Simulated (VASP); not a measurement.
BeTe:

```
CELL_PARAMETERS angstrom
-0.06299 5.53244 5.66795
2.84347 -0.04664 2.84912
5.67991 5.55570 -0.08625
ATOMIC_POSITIONS crystal
Be 0.99485 0.00514 0.01786
Be 0.00937 0.97643 0.52515
Be 0.47045 0.99674 0.02999
Be 0.46969 0.09237 0.51213
Te 0.34230 0.80846 0.37199
Te 0.39374 0.72094 0.86388
Te 0.89236 0.70011 0.37667
Te 0.86623 0.72610 0.87624
```

The cell was built by a generator and needn't be a form met in nature.

- Program: VASP 6.6.1
- Task: relaxation of cell and atoms
- Functional: PBE
- Potentials or basis: VASP PAW PBE potentials, release 64 (Be, Te)
- Cutoff: 520 eV
- k mesh: 5 × 5 × 5
- Occupations: gaussian, width 0.05 eV
- Spin: no spin polarisation

At the start: pressure 1.5 GPa; volume 22.87 Å³/atom.

Q: How do energy, volume and symmetry change on relaxing?

A: Over 20 steps the energy falls by 158.0 meV/atom and the volume is 22.77 Å³/atom (-0.4 %); space group F-43m (No. 216, to 0.05 Å).

Step by step:
```tsv
step	energy change (eV)	largest force (eV/Å)	pressure (GPa)	volume (Å³)
1	0.0000	2.4417	1.48	182.92
2	-0.8033	1.0865	-1.51	188.53
3	-0.9105	0.8476	-2.39	191.66
4	-1.1653	0.4378	-0.15	182.59
5	-1.1758	0.5132	0.56	180.43
6	-1.2173	0.2137	0.05	181.92
7	-1.2188	0.2306	-0.05	182.28
8	-1.2337	0.1956	-0.12	182.44
9	-1.2384	0.2086	-0.13	182.59
10	-1.2481	0.1776	0.03	181.98
11	-1.2543	0.1432	0.31	181.17
12	-1.2598	0.0728	-0.21	182.82
13	-1.2598	0.0738	-0.21	182.76
14	-1.2620	0.0641	-0.04	182.30
15	-1.2621	0.0791	-0.01	182.20
16	-1.2629	0.0469	0.08	181.99
17	-1.2629	0.0438	0.08	182.02
18	-1.2633	0.0563	-0.06	182.45
19	-1.2633	0.0425	-0.05	182.35
20	-1.2636	0.0202	0.03	182.17
```

Final structure:
```cif
data_structure
_symmetry_space_group_name_H-M 'P 1'
_symmetry_Int_Tables_number 1
_cell_length_a 8.0154
_cell_length_b 4.0137
_cell_length_c 8.0169
_cell_angle_alpha 59.900
_cell_angle_beta 59.994
_cell_angle_gamma 59.955
_cell_volume 182.17
loop_
_atom_site_label
_atom_site_type_symbol
_atom_site_fract_x
_atom_site_fract_y
_atom_site_fract_z
_atom_site_occupancy
Be1 Be 0.99204 0.99990 0.01017 1
Be2 Be 0.99232 0.00383 0.50966 1
Be3 Be 0.49273 0.00439 0.00831 1
Be4 Be 0.49187 0.00581 0.50870 1
Te1 Te 0.36728 0.75551 0.38345 1
Te2 Te 0.36747 0.75402 0.88390 1
Te3 Te 0.86730 0.75328 0.38506 1
Te4 Te 0.86800 0.74955 0.88467 1
```

The PBE cell relaxation behind this (8 atoms in its input) took 4.4 min (wall time) on 4 MPI ranks of Intel Xeon Platinum 8488C (Sapphire Rapids). The command was `mpirun -np 4 vasp_std > vasp.out`. The host was shared with other jobs, which can slow a run.

A closer look at the VASP input:

There is a warning in the output of the VASP run above:

```
You have a (more or less) 'small supercell' and for smaller cells
it is recommended to use the reciprocal-space projection scheme!
The real-space optimization is not efficient for small cells and it
is also less accurate ...
Therefore, set LREAL=.FALSE. in the INCAR file.
```

LREAL = Auto evaluates the projectors on a real-space grid. That approximation is meant to save time in large cells, and LREAL = .FALSE. avoids its error.

So the calculation was run again with this line in the INCAR, all else as before:

```
LREAL = .FALSE.
```

The warning no longer appears.

|  | first run | second run |
| --- | --- | --- |
| relaxed volume per atom (Å³) | 22.77 | 22.77 |
| relaxed length of the first cell vector (Å) | 8.015 | 8.015 |
| relaxed length of the second cell vector (Å) | 4.014 | 4.016 |
| relaxed length of the third cell vector (Å) | 8.017 | 8.015 |

Here the values hardly move, which could only be known by checking.

Both runs used VASP 6.6.1, the later one in a build with local bug fixes. The second took 12 min on one core of an Intel Xeon 6975P-C, on a shared host.
